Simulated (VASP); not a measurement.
## Os: relaxation of cell and atoms with r2SCAN

Os:

```
Os
1.0
     2.78697    0.00000    0.00000
    -1.39349    2.41359    0.00000
     0.00000    0.00000    8.98854
Os
4
Direct
  0.00000 0.00000 0.00000
  0.00000 0.00000 0.50000
  0.33333 0.66667 0.75000
  0.66667 0.33333 0.25000
```

```json
{
  "Program": "VASP 6.6.1",
  "Task": "relaxation of cell and atoms",
  "Functional": "r2SCAN",
  "Potentials or basis": "VASP PAW PBE potentials, release 64 (Os)",
  "Cutoff": "600 eV",
  "k mesh": "9 × 9 × 2",
  "Occupations": "gaussian, width 0.1 eV",
  "Spin": "no spin polarisation",
  "Dipole correction": "no",
  "Further INCAR settings": "ALGO = Normal; EDIFF = 1e-07; IBRION = 2; EDIFFG = -0.04; NSW = 90; ISIF = 3"
}
```

```json
{
  "Relaxed volume": "14.08 Å³/atom",
  "Relaxed cell": "a = 2.719 Å, b = 2.719 Å, c = 8.801 Å, α = 90.00°, β = 90.00°, γ = 120.00°",
  "Space group after relaxing (to 0.1 Å)": "P6_3/mmc (No. 194)",
  "Pressure after relaxing": "0.0 GPa"
}
```

Final structure:
```yaml
crystal:
  lattice:
    - [2.71869, 0.00000, 0.00000]
    - [-1.35935, 2.35446, 0.00000]
    - [0.00000, 0.00000, 8.80080]
  atoms:
    - { symbol: Os, position: [0.00000, 0.00000, 0.00000] }
    - { symbol: Os, position: [0.00000, 0.00000, 0.50000] }
    - { symbol: Os, position: [0.33333, 0.66667, 0.75000] }
    - { symbol: Os, position: [0.66667, 0.33333, 0.25000] }
```

Levels at points of the mesh, in eV from the Fermi level:
```
           k point  band 14  band 15  band 16  band 17  band 18  band 19
(0.00, 0.00, 0.00)    -2.57    -2.57    -0.85    -0.85    -0.26     0.05
(0.00, 0.00, 0.50)    -2.92    -2.15    -2.15    -0.34    -0.34    -0.34
```

It took 27 min on 1 thread of Oxide Virtual Turin-like Processor, with other jobs on the host, peak memory 0.2 GiB.

Caveat: the highest band isn't always empty, so the run may have too few bands; the PAW data sets were made with another functional, which shifts forces and pressure a little; spin-orbit coupling is left out, which moves the levels of the heavy elements.

Follow-up:

The output of the VASP run above holds a warning:

```
Your highest band is occupied at some k-points! Unless you are
performing a calculation for an insulator or semiconductor, without
unoccupied bands, you have included TOO FEW BANDS!! Please increase
the parameter NBANDS in file INCAR to ensure that the highest band
is unoccupied at all k-points. It is always recommended to include
a few unoccupied bands to accelerate the convergence of
molecular-dynamics runs (even for insulators or semiconductors),
since the presence of unoccupied bands improves wavefunction
prediction and helps to suppress 'band-crossings'.
```

With 20 bands the highest one wasn't always empty. A run without an empty band can't tell whether further states should be occupied, and if they should, its results are off.

So the calculation was run again with this line in the INCAR, all else as before:

```
NBANDS = 28
```

The warning no longer appears.

|  | first run | second run |
| --- | --- | --- |
| relaxed volume per atom (Å³) | 14.08 | 14.08 |
| relaxed length of the first cell vector (Å) | 2.719 | 2.719 |
| relaxed length of the third cell vector (Å) | 8.801 | 8.801 |

Here the values hardly move, which could only be known by checking.

Both runs used VASP 6.6.1, the later one in a build with local bug fixes. The second took 19 min on one core of an Intel Xeon Platinum 8375C, on a shared host.

The run was launched with:

```sh
cat potpaw_PBE.64/Os/POTCAR > POTCAR
cp INCAR.step1 INCAR
mpirun -np 1 vasp_std > vasp.out
cp INCAR.step2 INCAR
mpirun -np 1 vasp_std > vasp.out
```
